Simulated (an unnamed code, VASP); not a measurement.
# Two plane-wave programs on ZrWS3

```
Zr W S
1.0
     4.58729    0.00000    0.00000
     0.00000    4.58729    0.00000
     0.00000    0.00000    4.58729
Zr W S
1 1 3
Cartesian
  0.0000 0.0000 0.0000
  2.2936 2.2936 2.2936
  0.0000 2.2936 2.2936
  2.2936 2.2936 0.0000
  2.2936 0.0000 2.2936
```

Change from the starting cell: species swapped into the YbRh3C type (Pm-3m, No. 221).

Alike in both runs: task relaxation of cell and atoms; functional PBE; k mesh 4 × 4 × 4; occupations gaussian, width 0.1 eV; collinear spin.

|  | VASP | unnamed code |
| --- | --- | --- |
| version | VASP 6.6.1 | unnamed code |
| potentials or method | VASP PAW PBE potentials, release 64 (Zr_sv, W_sv, S), cutoff 600 eV | scalar-relativistic, plane waves, PAW |
| valence electrons in the cell | 44 | 44 |

```tsv
	VASP	unnamed code	unnamed code less VASP
gap on the k mesh at the Fermi level, each at its own relaxed structure (eV)	none	none	-
net moment per atom (μB)	0.19	0.19	0.000
size of the moment on the site where the two differ most (μB)	0.79	0.86	+0.069
relaxed volume (Å³/atom)	20.10	20.09	-0.007
relaxed cell length with the largest relative difference (Å)	4.649	4.649	-0.0005
```

Site moments also hang on the region over which each program counts them. A gap of «none» marks a metal or a gap that the smearing closes. The unnamed code's warnings: no starting moments.

Neither program's run includes spin-orbit coupling. Noted on VASP's run: too few bands were computed for a metal, which may touch its energy and stress.

Cost of the runs:

- unnamed code: 15 s of wall time on 1 thread of an Arm Neoverse V2, started by `dft run input.yaml --threads 1 --pin off --max-ram 2560MiB --backend cpu --events-out ev --progress --plain --runs-dir out`.

Each time is that of a single run on a shared host, so it is rough. The unnamed code's time covers its whole relaxation, of 4 steps. The unnamed code was a development build. These times show the scale of the cost.

A closer look at the VASP input:

The output of the VASP run above holds a warning:

```
Your highest band is occupied at some k-points! Unless you are
performing a calculation for an insulator or semiconductor, without
unoccupied bands, you have included TOO FEW BANDS!! Please increase
the parameter NBANDS in file INCAR to ensure that the highest band
is unoccupied at all k-points. It is always recommended to include
a few unoccupied bands to accelerate the convergence of
molecular-dynamics runs (even for insulators or semiconductors),
since the presence of unoccupied bands improves wavefunction
prediction and helps to suppress 'band-crossings'.
```

With 26 bands the highest one wasn't always empty. A run without an empty band can't tell whether further states should be occupied, and if they should, its results are off.

So the calculation was run again with this line in the INCAR, and nothing else changed:

```
NBANDS = 37
```

The warning no longer appears.

|  | first run | second run |
| --- | --- | --- |
| relaxed volume per atom (Å³) | 20.10 | 20.10 |
| relaxed length of the first cell vector (Å) | 4.649 | 4.649 |
| size of the cell's net moment (μB) | 0.95 | 0.95 |

Here the values hardly move, which could only be known by checking.

Both runs used VASP 6.6.1, the later one in a build with local bug fixes.
